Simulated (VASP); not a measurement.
Runs of VASP 6.6.1 on SrB3Pt. The structure is cubic, space group Pm-3m (No. 221). The conventional cell has a = 4.541 Å, b = 4.541 Å, c = 4.541 Å, α = 90.00°, β = 90.00°, γ = 90.00°. Sr (site symmetry m-3m) has 6 B at 2.27 Å as nearest neighbours. B (site symmetry 4/mmm) has 2 Sr at 2.27 Å as nearest neighbours. Around Pt (site symmetry m-3m) lie 12 B at 3.21 Å. The cell was built by a generator and needn't be a form met in nature.

```csv
task,level,potentials or basis,spin,U,cell,k mesh,cutoff (eV),smearing,gap on the mesh (eV),pressure (GPa),relaxed volume (Å³/atom)
relaxation of cell and atoms,PBE+U,"VASP PAW PBE potentials, release 64 (Sr_sv, B, Pt)",off,Pt d U = 5 eV,relaxed,5 × 5 × 5,600,fermi-dirac 0.05 eV,none,0.0,21.33
relaxation of cell and atoms,PBE+U,"VASP PAW PBE potentials, release 64 (Sr_sv, B, Pt)",off,Pt d U = 6 eV,relaxed,5 × 5 × 5,600,fermi-dirac 0.05 eV,none,0.0,21.85
relaxation of cell and atoms,PBE,"VASP PAW PBE potentials, release 64 (Sr_sv, B, Pt)",off,-,relaxed,5 × 5 × 5,600,fermi-dirac 0.05 eV,none,0.1,(a)
relaxation of cell and atoms,PBE+U,"VASP PAW PBE potentials, release 64 (Sr_sv, B, Pt)",off,Pt d U = 2 eV,relaxed,5 × 5 × 5,600,fermi-dirac 0.05 eV,none,0.0,(b)
single point,PBE,"VASP PAW PBE potentials, release 64 (Sr_sv, B, Pt)",off,-,as given,6 × 6 × 6,520,fermi-dirac 0.05 eV,none,0.4,-
relaxation of cell and atoms,PBE+U,"VASP PAW PBE potentials, release 64 (Sr_sv, B, Pt)",off,Pt d U = 3 eV,relaxed,5 × 5 × 5,600,fermi-dirac 0.05 eV,none,0.1,20.56
relaxation of cell and atoms,PBE,"VASP PAW PBE potentials, release 64 (Sr_sv, B, Pt)",off,-,relaxed,6 × 6 × 6,600,gaussian 0.05 eV,-,0.1,18.91
relaxation of cell and atoms,PBE+U,"VASP PAW PBE potentials, release 64 (Sr_sv, B, Pt)",off,Pt d U = 4 eV,relaxed,5 × 5 × 5,600,fermi-dirac 0.05 eV,none,0.0,20.97
relaxation of cell and atoms,PBE+U,"VASP PAW PBE potentials, release 64 (Sr_sv, B, Pt)",off,Pt d U = 8 eV,relaxed,5 × 5 × 5,600,fermi-dirac 0.05 eV,none,0.0,22.79
```

Question: Estimate the missing entries.

Answer: (a) 19.28; (b) 20.18.

Caveats: U without spin polarisation on a metal has little footing (some runs); the U is typed as a test and isn't derived for this compound (some runs); the volume moved by over 15 % at a fixed basis, so the end points are rough (some runs); the bands computed are all filled at some k points, so no gap is given (some runs).

A k mesh can miss the band edges, and the runs leave out spin-orbit coupling on Pt, Sr.

A gap of «none» marks a metal or a gap under the smearing width.

Not every run made on this cell is shown here.

Wall-clock times with 5 atoms in the input: PBE single point, 58 s; PBE+U cell relaxation (6 runs), 47 to 63 s each; PBE cell relaxation (2 runs), 41 s to 5.2 min each. They ran on one MPI rank of AMD EPYC 7R13 (Zen 3) or AMD EPYC 9R45 (Zen 5). Launch command: `mpirun -np 1 vasp_std > vasp.out`. Each time covers all that its run computed. The hosts were shared, so the times are rough.

Follow-up:

The output of one of the VASP runs behind these results (SrB3Pt, PBE+U, 5×5×5 mesh) holds a warning:

```
Your highest band is occupied at some k-points! Unless you are
performing a calculation for an insulator or semiconductor, without
unoccupied bands, you have included TOO FEW BANDS!! Please increase
the parameter NBANDS in file INCAR to ensure that the highest band
is unoccupied at all k-points. It is always recommended to include
a few unoccupied bands to accelerate the convergence of
molecular-dynamics runs (even for insulators or semiconductors),
since the presence of unoccupied bands improves wavefunction
prediction and helps to suppress 'band-crossings'.
```

With 18 bands the highest one wasn't always empty. A run without an empty band can't tell whether further states should be occupied, and if they should, its results are off.

The run was repeated with this line in the INCAR, and nothing else changed:

```
NBANDS = 26
```

The warning no longer appears.

|  | first run | second run |
| --- | --- | --- |
| relaxed volume per atom (Å³) | 22.79 | 22.79 |

Here the values hardly move, which could only be known by checking.

Both runs used VASP 6.6.1, the later one in a build with local bug fixes. The second took 66 s on one core of an Intel Xeon 6975P-C, on a shared host.
